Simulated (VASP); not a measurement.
## GW on PbI2

Wanted: how far GW moves the Kohn-Sham levels of PbI2. The cell is of the CdI2 type, one of the forms listed for this formula, which need not be the common one. The start is a cell from a database of measured crystal structures.

Method: PBE, spin-orbit coupling; plane waves and PAW (Pb_d_GW, I_GW), in the first sound run; inputs show where later runs differ, in VASP 6.6.1.

**1. The starting structure**

It takes space group P-3m1 (No. 164, trigonal). Conventional cell: a = 4.555 Å, b = 4.555 Å, c = 6.977 Å, α = 90.00°, β = 90.00°, γ = 120.00°. Pb has 6 I at 3.21 Å nearest. I has 3 Pb at 3.21 Å nearest. Farther neighbours and most contacts between anions are not listed.

**2. Ground state**

The orbitals come from a self-consistent PBE run with a tight EDIFF and a narrow smearing. KPOINTS_OPT adds the bands along a path, which shows whether the mesh holds the band edges.

INCAR

```
SYSTEM = PbI2
PREC = Accurate
ENCUT = 300
EDIFF = 1E-08
NELM = 100
ISMEAR = 0
SIGMA = 0.01
LREAL = .FALSE.
ALGO = Normal
GGA = PE
LNONCOLLINEAR = .TRUE.
MAGMOM = 0 0 0 0 0 0 0 0 0
NBANDS = 42
GGA_COMPAT = .FALSE.
LASPH = .TRUE.
LSORBIT = .TRUE.
LORBIT = 11
LWAVE = .TRUE.
LCHARG = .FALSE.
KPAR = 2
```

POSCAR

```
PbI2
1.0
    4.5550000000      0.0000000000      0.0000000000
   -2.2775000000      3.9447457142      0.0000000000
    0.0000000000      0.0000000000      6.9770000000
Pb I
1 2
Direct
    0.0000000000      0.0000000000      0.0000000000
    0.3333333333      0.6666666667      0.2650000000
    0.6666666667      0.3333333333      0.7350000000
```

KPOINTS

```
Automatic mesh
0
Gamma
3 3 2
0 0 0
```

KPOINTS_OPT

```
Line mode
12
Line-mode
Reciprocal
  0.00000000   0.00000000   0.00000000 GAMMA
  0.50000000   0.00000000   0.00000000 M

  0.50000000   0.00000000   0.00000000 M
  0.33333333   0.33333333   0.00000000 K

  0.33333333   0.33333333   0.00000000 K
  0.00000000   0.00000000   0.00000000 GAMMA

  0.00000000   0.00000000   0.00000000 GAMMA
  0.00000000   0.00000000   0.50000000 A

  0.00000000   0.00000000   0.50000000 A
  0.50000000   0.00000000   0.50000000 L

  0.50000000   0.00000000   0.50000000 L
  0.33333333   0.33333333   0.50000000 H

  0.33333333   0.33333333   0.50000000 H
  0.00000000   0.00000000   0.50000000 A

  0.50000000   0.00000000   0.50000000 L
  0.50000000   0.00000000   0.00000000 M

  0.33333333   0.33333333   0.00000000 K
  0.33333333   0.33333333   0.50000000 H
```

Potentials, in the order of the species: Pb_d_GW and I_GW (PBE family, release 64).

On the command line:

```bash
$ mpirun -np 8 vasp_ncl
```

The program printed:

```text
[banner, memory and clock lines left out]
running    8 mpi-ranks, on    1 nodes
 distrk:  each k-point on    4 cores,    2 groups
 distr:  one band on    1 cores,    4 groups

 POSCAR found type information on POSCAR PbI
 POSCAR found :  2 types and       3 ions
|                                                                             |
|           W    W    AA    RRRRR   N    N  II  N    N   GGGG   !!!           |
|           W    W   A  A   R    R  NN   N  II  NN   N  G    G  !!!           |
|           W    W  A    A  R    R  N N  N  II  N N  N  G       !!!           |
|           W WW W  AAAAAA  RRRRR   N  N N  II  N  N N  G  GGG   !            |
|           WW  WW  A    A  R   R   N   NN  II  N   NN  G    G                |
|           W    W  A    A  R    R  N    N  II  N    N   GGGG   !!!           |
|                                                                             |
|     For optimal performance we recommend to set                             |
|       NCORE = 2 up to number-of-cores-per-socket                            |
|     NCORE specifies how many cores store one orbital (NPAR=cpu/NCORE).      |
|     This setting can greatly improve the performance of VASP for DFT.       |
|     The default, NCORE=1 might be grossly inefficient on modern             |
|     multi-core architectures or massively parallel machines. Do your [...]  |
|     Unfortunately you need to use the default for GW and RPA                |
|     calculations (for HF NCORE is supported but not extensively tested      |
|     yet).                                                                   |
|                                                                             |

 LDA part: xc-table for (Slater+PW92), standard interpolation
|                                                                             |
|           W    W    AA    RRRRR   N    N  II  N    N   GGGG   !!!           |
|           W    W   A  A   R    R  NN   N  II  NN   N  G    G  !!!           |
|           W    W  A    A  R    R  N N  N  II  N N  N  G       !!!           |
|           W WW W  AAAAAA  RRRRR   N  N N  II  N  N N  G  GGG   !            |
|           WW  WW  A    A  R   R   N   NN  II  N   NN  G    G                |
|           W    W  A    A  R    R  N    N  II  N    N   GGGG   !!!           |
|                                                                             |
|     The number of bands has been changed from the values supplied in [...]  |
|     The orbitals not found in the WAVECAR file will be initialized with     |
|     random numbers, which is usually adequate. For correlated               |
|     calculations, however, you should redo the groundstate calculation.     |
|     I found NBANDS = 42. Now, NBANDS = 44.                                  |
|                                                                             |

 POSCAR, INCAR and KPOINTS ok, starting setup
 FFT: planning ... GRIDC
 FFT: planning ... GRID_SOFT
 FFT: planning ... GRID
 WAVECAR not read
 entering main loop
       N       E                     dE             d eps       ncg     rms          rms(c)
DAV:   1     0.205898167034E+03    0.20590E+03   -0.10774E+04   920   0.105E+03
DAV:   2     0.113956889771E+02   -0.19450E+03   -0.18452E+03   776   0.360E+02
DAV:   3    -0.843741657187E+01   -0.19833E+02   -0.19643E+02   884   0.128E+02
DAV:   4    -0.944396747436E+01   -0.10066E+01   -0.10053E+01   840   0.238E+01
DAV:   5    -0.951256519402E+01   -0.68598E-01   -0.68584E-01   860   0.647E+00    0.164E+00
DAV:   6    -0.937427172944E+01    0.13829E+00   -0.18998E-01   896   0.496E+00    0.794E-01
DAV:   7    -0.937180839700E+01    0.24633E-02   -0.85963E-02   792   0.204E+00    0.369E-01
DAV:   8    -0.937590904353E+01   -0.41006E-02   -0.92025E-03   768   0.145E+00    0.199E-01
DAV:   9    -0.937674384567E+01   -0.83480E-03   -0.94292E-04   792   0.291E-01    0.640E-02
DAV:  10    -0.937687599175E+01   -0.13215E-03   -0.45795E-04   840   0.329E-01    0.214E-02
DAV:  11    -0.937688682199E+01   -0.10830E-04   -0.59994E-05   752   0.585E-02    0.715E-03
DAV:  12    -0.937689206735E+01   -0.52454E-05   -0.13752E-05   936   0.338E-02    0.267E-03
DAV:  13    -0.937689334486E+01   -0.12775E-05   -0.23476E-06   768   0.153E-02    0.116E-03
DAV:  14    -0.937689337554E+01   -0.30689E-07   -0.29301E-07   896   0.432E-03    0.677E-04
DAV:  15    -0.937689334436E+01    0.31187E-07   -0.34211E-08   752   0.331E-03    0.315E-04
DAV:  16    -0.937689334338E+01    0.97543E-09   -0.23105E-08   552   0.138E-03
   1 F= -.93768933E+01 E0= -.93768933E+01  d E =0.000000E+00  mag=     0.0000    -0.0000     0.0000
 Start KPOINTS_OPT (optional k-point list driver)
k-point batch [1-6\108]
       N       E                     dE             ncg
DAV:   1    -0.144222583800E+04   -0.17096E+04      944
DAV:   2    -0.262233371466E+04   -0.11801E+04      808
DAV:   3    -0.272903935411E+04   -0.10671E+03      860
DAV:   4    -0.273579629834E+04   -0.67569E+01      920
DAV:   5    -0.273604201689E+04   -0.24572E+00      776
DAV:   6    -0.273606483568E+04   -0.22819E-01      920
DAV:   7    -0.273606575427E+04   -0.91858E-03      760
DAV:   8    -0.273606588358E+04   -0.12931E-03      932
DAV:   9    -0.273606589228E+04   -0.86978E-05      760
DAV:  10    -0.273606589319E+04   -0.90758E-06      904
DAV:  11    -0.273606589327E+04   -0.85614E-07      656
DAV:  12    -0.273606589328E+04   -0.11453E-07      552
DAV:  13    -0.273606589328E+04   -0.19418E-08      456
[...]
k-point batch [103-108\108]
       N       E                     dE             ncg
DAV:   1    -0.159624908865E+04   -0.56560E+04      928
DAV:   2    -0.267094435171E+04   -0.10747E+04      776
DAV:   3    -0.277602531468E+04   -0.10508E+03      896
DAV:   4    -0.278085125518E+04   -0.48259E+01      816
DAV:   5    -0.278124854326E+04   -0.39729E+00      932
DAV:   6    -0.278126319802E+04   -0.14655E-01      792
DAV:   7    -0.278126431966E+04   -0.11216E-02      912
DAV:   8    -0.278126437480E+04   -0.55140E-04      804
DAV:   9    -0.278126438115E+04   -0.63479E-05      888
DAV:  10    -0.278126438144E+04   -0.28892E-06      796
DAV:  11    -0.278126438147E+04   -0.31854E-07      744
DAV:  12    -0.278126438147E+04   -0.13874E-08      472
 writing wavefunctions
```

Wall time 2.2 min (8 MPI ranks of Intel Xeon Platinum 8488C (Sapphire Rapids), shared host); peak memory 1.8 GiB; 17 min of CPU time.

Lines that name or quote the potential files are left out of all logs, and their timing lines are given in words.

From OUTCAR (step 2):

```text
ion  position               nearest neighbor table
   1  0.000  0.000  0.000-   2 3.21   3 3.21   2 3.21   3 3.21   3 3.21   2 3.21
   2  0.333  0.667  0.265-   1 3.21   1 3.21   1 3.21
   3  0.667  0.333  0.735-   1 3.21   1 3.21   1 3.21

  LATTYP: Found a hexagonal cell.
 ALAT       =     4.5550000000
 C/A-ratio  =     1.5317233809

 Subroutine GETGRP returns: Found 12 space group operations
 (whereof 12 operations were pure point group operations)

The static configuration has the point symmetry D_3d.

 Found      6 irreducible k-points:

   k-points           NKPTS =      6   k-points in BZ     NKDIM =      6   number of bands    NBANDS=     44

   dimension x,y,z NGX =    28 NGY =   28 NGZ =   40
   dimension x,y,z NGXF=    56 NGYF=   56 NGZF=   80

   ENCUT  =  300.0 eV  22.05 Ry    4.70 a.u.   6.43  6.43  9.85*2*pi/ulx,y,z

   NELECT =      30.0000    total number of electrons

 k-points in reciprocal lattice and weights: Automatic mesh
   0.00000000  0.00000000  0.00000000       0.056
   0.33333333 -0.00000000  0.00000000       0.333
   0.33333333  0.33333333  0.00000000       0.111
   0.00000000  0.00000000  0.50000000       0.056
   0.33333333 -0.00000000  0.50000000       0.333
   0.33333333  0.33333333  0.50000000       0.111

 average (electrostatic) potential at core
       1 -52.7126       2 -93.0929       3 -93.0929

 E-fermi :   2.2925

 k-point     1 :       0.0000    0.0000    0.0000
  band No.  band energies     occupation
    ...
     26       1.1534      1.00000
     27       1.1958      1.00000
     28       1.1958      1.00000
     29       1.3801      1.00000
     30       1.3801      1.00000
     31       3.6545      0.00000
     32       3.6545      0.00000
     33       5.0606      0.00000
     34       5.0606      0.00000
     35       5.7307      0.00000
    ...

 k-point     2 :       0.3333   -0.0000    0.0000
  band No.  band energies     occupation
    ...
     26       0.4943      1.00000
     27       1.1718      1.00000
     28       1.1718      1.00000
     29       1.6703      1.00000
     30       1.6703      1.00000
     31       4.3247      0.00000
     32       4.3247      0.00000
     33       5.5954      0.00000
     34       5.5954      0.00000
     35       6.1986      0.00000
    ...

 k-point     3 :       0.3333    0.3333    0.0000
  band No.  band energies     occupation
    ...
     26       0.2175      1.00000
     27       0.2791      1.00000
     28       0.2791      1.00000
     29       1.1948      1.00000
     30       1.1948      1.00000
     31       5.4814      0.00000
     32       5.4814      0.00000
     33       6.4047      0.00000
     34       6.4047      0.00000
     35       6.6449      0.00000
    ...

  Total        1.1800307      1.1800307      1.2531871      0.0000000      0.0000000     -0.0000000
  in kB       15.0809180     15.0809180     16.0158647      0.0000000      0.0000000     -0.0000000
  external PRESSURE =      15.3925669 kB  Pullay stress =       0.0000000 kB

  energy-cutoff  :      300.00
  volume of cell :      125.36
      direct lattice vectors                 reciprocal lattice vectors
     4.555000000  0.000000000  0.000000000     0.219538968  0.126750882  0.000000000
    -2.277500000  3.944745714  0.000000000     0.000000000  0.253501765  0.000000000
     0.000000000  0.000000000  6.977000000     0.000000000  0.000000000  0.143328078

 POSITION                                       TOTAL-FORCE (eV/Angst)
 -----------------------------------------------------------------------------------
      0.00000      0.00000      0.00000        -0.000000      0.000000      0.000000
     -0.00000      2.62983      1.84891         0.000000     -0.000000      0.144973
      2.27750      1.31492      5.12809        -0.000000      0.000000     -0.144973
 -----------------------------------------------------------------------------------
    total drift:                               -0.000000      0.000000      0.000000

  FREE ENERGIE OF THE ION-ELECTRON SYSTEM (eV)
  ---------------------------------------------------
  free  energy   TOTEN  =        -9.3768933434 eV

  energy  without entropy=       -9.3768933434  energy(sigma->0) =       -9.37689334

 Spin-Orbit-Coupling matrix elements
 Ion:    1  E_soc:     -1.0905480
 Ion:    2  E_soc:     -0.3348985
 Ion:    3  E_soc:     -0.3348985

 total charge
# of ion       s       p       d       f       tot
--------------------------------------------------
    1        3.515   0.516   9.848   0.013  13.892
    2        1.621   3.107   0.016   0.000   4.744
    3        1.621   3.107   0.016   0.000   4.744
--------------------------------------------------
tot          6.757   6.730   9.880   0.013  23.379

 magnetization (x)
# of ion       s       p       d       f       tot
--------------------------------------------------
    1       -0.000   0.000  -0.000   0.000  -0.000
    2        0.000   0.000   0.000   0.000   0.000
    3        0.000   0.000   0.000   0.000   0.000
--------------------------------------------------
tot         -0.000   0.000  -0.000   0.000  -0.000

 magnetization (y)
# of ion       s       p       d       f       tot
--------------------------------------------------
    1        0.000   0.000   0.000   0.000   0.000
    2        0.000  -0.000   0.000   0.000  -0.000
    3        0.000  -0.000   0.000   0.000  -0.000
--------------------------------------------------
tot          0.000  -0.000   0.000   0.000  -0.000

 magnetization (z)
# of ion       s       p       d       f       tot
--------------------------------------------------
    1       -0.000  -0.000  -0.000   0.000  -0.000
    2        0.000   0.000   0.000   0.000   0.000
    3        0.000   0.000   0.000   0.000   0.000
--------------------------------------------------
tot         -0.000  -0.000  -0.000   0.000  -0.000

[... 3 further parts left out ...]
```

LASPH is on here and off in scalar runs of this session, so a comparison with those holds both changes. VASP adds spin-orbit coupling inside the spheres on scalar-relativistic partial waves, which describe the 6p1/2 states imperfectly, so such gaps can be off by a tenth of an eV or more.

Numbers from this step:

```
free energy (TOTEN)               : -9.377 eV
Fermi energy                      : 2.292 eV
pressure                          : 1.539 GPa
least gap on mesh and path        : 1.495 eV
least direct gap on mesh and path : 1.495 eV
```

The spin moment in the PAW sphere vanishes on all atoms.

On-site spin-orbit energy by atom:

```
atom  on-site spin-orbit energy (eV)
 Pb1                           -1.09
  I2                           -0.33
  I3                           -0.33
```

The highest empty bands on the path are converged less tightly, to about 0.1 eV. The electronic bands at the labelled points (eV, zero at the valence-band top; v1 is the highest filled band, c1 the lowest empty one):

```
          point     v4     v3     v2     v1    c1    c2    c3    c4
              Γ  -0.78  -0.78  -0.60  -0.60  1.68  1.68  3.08  3.08
0.45 of the way  -0.62  -0.62  -0.22  -0.22  2.17  2.17  3.41  3.41
              M  -0.95  -0.95  -0.36  -0.36  2.39  2.39  3.67  3.67
0.45 of the way  -1.25  -1.25  -0.56  -0.56  2.94  2.94  3.93  3.93
              K  -1.70  -1.70  -0.78  -0.78  3.50  3.50  4.43  4.43
0.55 of the way  -0.78  -0.78  -0.26  -0.26  2.45  2.45  3.49  3.49
              Γ  -0.78  -0.78  -0.60  -0.60  1.68  1.68  3.08  3.08
0.45 of the way  -0.67  -0.67  -0.27  -0.27  1.60  1.60  2.99  2.99
              A  -0.59  -0.59   0.00   0.00  1.50  1.50  2.87  2.87
0.45 of the way  -1.02  -1.02  -0.43  -0.43  2.42  2.42  3.68  3.68
              L  -1.13  -1.13  -0.66  -0.66  2.69  2.69  3.55  3.55
0.45 of the way  -0.94  -0.94  -0.46  -0.46  2.72  2.72  3.61  3.61
              H  -0.87  -0.87  -0.14  -0.14  2.63  2.63  3.51  3.51
0.55 of the way  -1.02  -1.02  -0.31  -0.31  2.48  2.48  3.83  3.83
              A  -0.59  -0.59   0.00   0.00  1.50  1.50  2.87  2.87
      jump to L  -1.13  -1.13  -0.66  -0.66  2.69  2.69  3.55  3.55
0.45 of the way  -0.90  -0.90  -0.73  -0.73  2.61  2.61  3.77  3.77
              M  -0.95  -0.95  -0.36  -0.36  2.39  2.39  3.67  3.67
      jump to K  -1.70  -1.70  -0.78  -0.78  3.50  3.50  4.43  4.43
0.45 of the way  -1.31  -1.31  -0.51  -0.51  3.15  3.15  4.02  4.02
              H  -0.87  -0.87  -0.14  -0.14  2.63  2.63  3.51  3.51
```

Of the projections kept (Pb, I), the largest for each band there, as a share of the weight inside these atoms' spheres; weight between the spheres isn't counted:

```
point      v4      v3      v2      v1       c1       c2       c3       c4
    Γ  I 0.98  I 0.98  I 0.92  I 0.92  Pb 0.69  Pb 0.69  Pb 0.68  Pb 0.68
    M  I 0.94  I 0.94  I 0.86  I 0.86  Pb 0.60  Pb 0.60  Pb 0.59  Pb 0.59
    K  I 0.96  I 0.96  I 0.78  I 0.78   I 0.53   I 0.53   I 0.57   I 0.57
    Γ  I 0.98  I 0.98  I 0.92  I 0.92  Pb 0.69  Pb 0.69  Pb 0.68  Pb 0.68
    A  I 0.97  I 0.97  I 0.80  I 0.80  Pb 0.74  Pb 0.74  Pb 0.73  Pb 0.73
    L  I 0.92  I 0.92  I 0.88  I 0.88   I 0.51   I 0.51  Pb 0.56  Pb 0.56
```

The cell has a gap of 1.50 eV on mesh and path. Forces of up to 0.14 eV/Å remain in these settings.

[end of part 1 of 3]

[Lines on the potential files, build, host, timing and source positions are cut from VASP's logs without a mark.]

[Logs are printed without paths, hosts, clocks, repeated set-up lines and the standing remarks that a program may print on its own settings, such as how far it seeks lower states.]

[Hosts, paths, dates, database ids (printed as entryN), source tags and the programs' standing remarks are cut or masked in the printed files.]

[Pressures printed for these runs are not shown converged in the cutoff: they can be off by several GPa and have the wrong sign.]

[In band tables of VASP the shares of atoms and orbitals are scaled to a sum of 1 inside the atoms' spheres.]
